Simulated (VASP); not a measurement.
ZrInSe3:

```
Zr In Se
1.0
     4.69799    0.00000    0.00000
     0.00000    4.69799    0.00000
     0.00000    0.00000    4.71937
Zr In Se
1 1 3
Cartesian
  0.0000 0.0000 0.0000
  2.3490 2.3490 2.3597
  2.3490 2.3490 0.0000
  2.3490 0.0000 2.3597
  0.0000 2.3490 2.3597
```

The cell was generated, and may not be a known phase.

```yaml
Program: VASP 6.6.1
Task: relaxation of cell and atoms
Functional: PBE
Potentials_or_basis: VASP PAW PBE potentials, release 64 (Zr_sv, In_d, Se)
Cutoff: 500 eV
k_mesh: 3 × 3 × 3
Occupations: gaussian, width 0.15 eV
Spin: no spin polarisation
```

At the start: pressure 29.1 GPa; volume 20.83 Å³/atom.

Problem. Where does the relaxation end?

Solution. Over 3 steps the energy falls by 453.9 meV/atom and the volume is 27.36 Å³/atom (+31.3 %); space group Pm-3m (No. 221, to 0.1 Å) before and after.

The path:
```tsv
step	energy change (eV)	largest force (eV/Å)	pressure (GPa)	volume (Å³)
1	0.0000	0.0000	29.08	104.16
2	-1.1584	0.0000	-7.92	172.20
3	-2.2695	0.0000	-0.24	136.79
```

Final structure:
```
Zr In Se
1.0
     5.15016    0.00000    0.00000
     0.00000    5.15016    0.00000
     0.00000    0.00000    5.15720
Zr In Se
1 1 3
Cartesian
  0.0000 0.0000 0.0000
  2.5751 2.5751 2.5786
  2.5751 2.5751 0.0000
  2.5751 0.0000 2.5786
  0.0000 2.5751 2.5786
```

Caveat: the k points lie up to 0.41 Å⁻¹ apart in the final cell; the volume moved by over 15 % at a fixed basis, so the end points are rough; the highest band isn't always empty, so the run may have too few bands.

The PBE cell relaxation behind this (5 atoms in its input) took 10 min (wall time) on one MPI rank of Intel Xeon 8481C. Command: `mpirun -np 1 vasp_std > vasp.out`. The host was shared with other jobs, which can slow a run.

A second look at the settings:

The output of the VASP run above holds a warning:

```
Your highest band is occupied at some k-points! Unless you are
performing a calculation for an insulator or semiconductor, without
unoccupied bands, you have included TOO FEW BANDS!! Please increase
the parameter NBANDS in file INCAR to ensure that the highest band
is unoccupied at all k-points. It is always recommended to include
a few unoccupied bands to accelerate the convergence of
molecular-dynamics runs (even for insulators or semiconductors),
since the presence of unoccupied bands improves wavefunction
prediction and helps to suppress 'band-crossings'.
```

With 25 bands the highest one wasn't always empty. A run without an empty band can't tell whether further states should be occupied, and if they should, its results are off.

So the calculation was run again with this line in the INCAR, and nothing else changed:

```
NBANDS = 35
```

The warning no longer appears.

|  | first run | second run |
| --- | --- | --- |
| relaxed volume per atom (Å³) | 27.36 | 27.34 |
| relaxed length of the first cell vector (Å) | 5.150 | 5.149 |
| relaxed length of the third cell vector (Å) | 5.157 | 5.157 |

Here the values hardly move, which could only be known by checking.

Both runs used VASP 6.6.1, the later one in a build with local bug fixes. The second took 66 s on one core of an Intel Xeon 6975P-C, on a shared host.
